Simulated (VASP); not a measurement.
Wanted: the native input for a VASP 6.6.1 run.

```yaml
Task: G0W0 quasiparticle levels
Functional: PBE
Potentials_or_basis: VASP PAW PBE potentials, release 64 (Zr_sv_GW, O_GW)
Cutoff: 500 eV
k_mesh: 4 × 4 × 4
Occupations: gaussian, width 0.01 eV
Spin: no spin polarisation
Dipole_correction: no
GW_scheme: G0W0
GW_iterations: 1
Cutoff_of_the_response_function: 80
Frequency_points: 48
Empty_bands: 53
Further_INCAR_settings: ALGO = EVGW0; EDIFF = 1e-08; NBANDS = 65
```

ZrO2:

```
CELL_PARAMETERS angstrom
0.00000 2.54471 2.54471
2.54471 0.00000 2.54471
2.54471 2.54471 0.00000
ATOMIC_POSITIONS crystal
Zr 0.00000 0.00000 0.00000
O 0.25000 0.25000 0.25000
O 0.75000 0.75000 0.75000
```

These files were run (other wordings do the same):

POSCAR

```
ZrO2
1.0
    0.0000000000      2.5447135873      2.5447135873
    2.5447135873      0.0000000000      2.5447135873
    2.5447135873      2.5447135873      0.0000000000
Zr O
1 2
Direct
    0.0000000000      0.0000000000      0.0000000000
    0.2500000000      0.2500000000      0.2500000000
    0.7500000000      0.7500000000      0.7500000000
```

INCAR.step1

```
  ALGO = Normal
  EDIFF = 1E-8
  ENCUT = 500
  GGA = PE
  ISMEAR = 0
  LASPH = True
  LCHARG = False
  LREAL = False
  LWAVE = True
  NELM = 100
  PREC = Accurate
  SIGMA = 0.01
```

INCAR.step2

```
  ALGO = Exact
  EDIFF = 1E-8
  ENCUT = 500
  GGA = PE
  ISMEAR = 0
  ISTART = 1
  LASPH = True
  LCHARG = False
  LOPTICS = True
  LREAL = False
  LWAVE = True
  NBANDS = 65
  NELM = 1
  PREC = Accurate
  SIGMA = 0.01
```

INCAR.step3

```
  ALGO = EVGW0
  EDIFF = 1E-8
  ENCUT = 500
  ENCUTGW = 80.0
  GGA = PE
  ISMEAR = 0
  ISTART = 1
  LASPH = True
  LCHARG = False
  LREAL = False
  LWAVE = False
  NBANDS = 65
  NBANDSGW = 20
  NELMGW = 1
  NOMEGA = 48
  PREC = Accurate
  PRECFOCK = Fast
  SIGMA = 0.01
```

KPOINTS

```
k-points
0
Gamma
  4 4 4
```

Potentials or basis: VASP PAW PBE potentials, release 64 (Zr_sv_GW, O_GW).

Command:

```bash
$ cat potpaw_PBE.64/Zr_sv_GW/POTCAR potpaw_PBE.64/O_GW/POTCAR > POTCAR
$ cp INCAR.step1 INCAR
$ mpirun -np 1 vasp_std > vasp.out
$ cp INCAR.step2 INCAR
$ mpirun -np 1 vasp_std > vasp.out
$ cp INCAR.step3 INCAR
$ mpirun -np 1 vasp_std > vasp.out
```

Results of the run:

| Item | Value |
| --- | --- |
| Band gap on the k mesh, mean-field level | 3.36 eV, indirect (least direct gap 3.81 eV) |
| Quasiparticle gap | 4.70 eV |
| Least direct quasiparticle gap | 5.10 eV |

Caveat: the k points lie up to 0.53 Å⁻¹ apart; screening cutoff and mesh are small and nothing is extrapolated, so the quasiparticle values aren't converged.

Wall time 4.6 min on 1 thread of Intel Xeon 8259CL, on a shared host, peak memory 0.3 GiB.

A closer look at the VASP input:

A setting needs another look in the VASP run above. The frequency grid, with NOMEGA = 48 and OMEGAMAX left to VASP, is too coarse. By default VASP stretches the grid to reach the deepest valence level, and Zr_sv_GW holds deep semicore states, so few points are left for the transitions near the gap.

The run was repeated with these lines in the INCAR, and nothing else changed:

```
NOMEGA = 96
OMEGAMAX = 30
```

A third run, with NOMEGA = 192, tests whether that is enough.

|  | first run | second run | third run |
| --- | --- | --- | --- |
| quasiparticle gap (eV) | 4.70 | 4.64 | 4.62 |
| least direct quasiparticle gap (eV) | 5.10 | 5.03 | 5.01 |

The coarse grid made the gap 0.06 eV wider than the second run's. Refining further moves it by only 0.02 eV, so about 4.62 eV is the value to keep from these settings. The k mesh, the bands and the response cutoff are unchanged, so this says nothing about their convergence.

All runs used VASP 6.6.1, the later ones in a build with local bug fixes that don't change this comparison. The second took 84 s on one core of an Intel Xeon 6975P-C, on a shared host.
